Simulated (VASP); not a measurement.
A run of VASP 6.6.1 is set up as follows.

File INCAR:

```
  PREC = Accurate
  ENCUT = 600
  EDIFF = 1E-6
  ISMEAR = 0
  SIGMA = 0.1
  LREAL = False
  LASPH = True
  NELM = 120
  ALGO = Normal
  ISIF = 2
  LWAVE = False
  LCHARG = False
  GGA = PE
  NBANDS = 28
  GGA_COMPAT = False
```

The input KPOINTS:

```
regular mesh
0
Gamma
  4 4 4
```

Contents of POSCAR:

```
MgSc2C2
1.0
    4.6019101570      0.0000000000      0.0000000000
    0.0000000000      4.6019101570      0.0000000000
    0.0000000000      0.0000000000      4.3720963225
Mg Sc C
1 2 2
Direct
    0.0000000000      0.0000000000      0.5000000000
    0.0000000000      0.5000000000      0.0000000000
    0.5000000000      0.0000000000      0.0000000000
    0.0000000000      0.5000000000      0.5000000000
    0.5000000000      0.0000000000      0.5000000000
```

Potentials or basis: VASP PAW PBE potentials, release 64 (Mg_sv, Sc_sv, C).

Run with:

```console
$ cat potpaw_PBE.64/Mg_sv/POTCAR potpaw_PBE.64/Sc_sv/POTCAR potpaw_PBE.64/C/POTCAR > POTCAR
$ mpirun -np 1 vasp_std > vasp.out
```

**Question.** Predict the pressure.

**Answer.** 0.2 GPa.

**Question.** Estimate the band gap on the k mesh.

**Answer.** Zero (bands 20 and 21 overlap by 1.12 eV).

Stress tensor (GPa, compression positive):
```
0.15 0.00 0.00
0.00 0.15 0.00
0.00 0.00 0.38
```

Caveat: the cutoff is under 1.25 times the usual one of these potentials, so pressure, stress and relaxed cells hold a basis-set (Pulay) error.

Checking the settings:

There is a fault in the input of the VASP run above. ENCUT = 600 eV leaves little margin over the default cutoff (ENMAX) of the Mg_sv potential. An incomplete basis shows most in the stress, where it acts as a false pressure (Pulay stress), and so also in a relaxed cell. The usual choice for stresses is about 1.3 times the largest ENMAX.

The run was repeated with this line in the INCAR, all else as before:

```
ENCUT = 650
```

|  | first run | second run |
| --- | --- | --- |
| pressure (GPa) | 0.22 | 0.14 |

Here the changes are small in absolute terms, which could only be known by checking.

Both runs used VASP 6.6.1, the later one in a build with local bug fixes that don't change this comparison. The second took 61 s on one core of an Intel Xeon Platinum 8259CL, on a shared host.
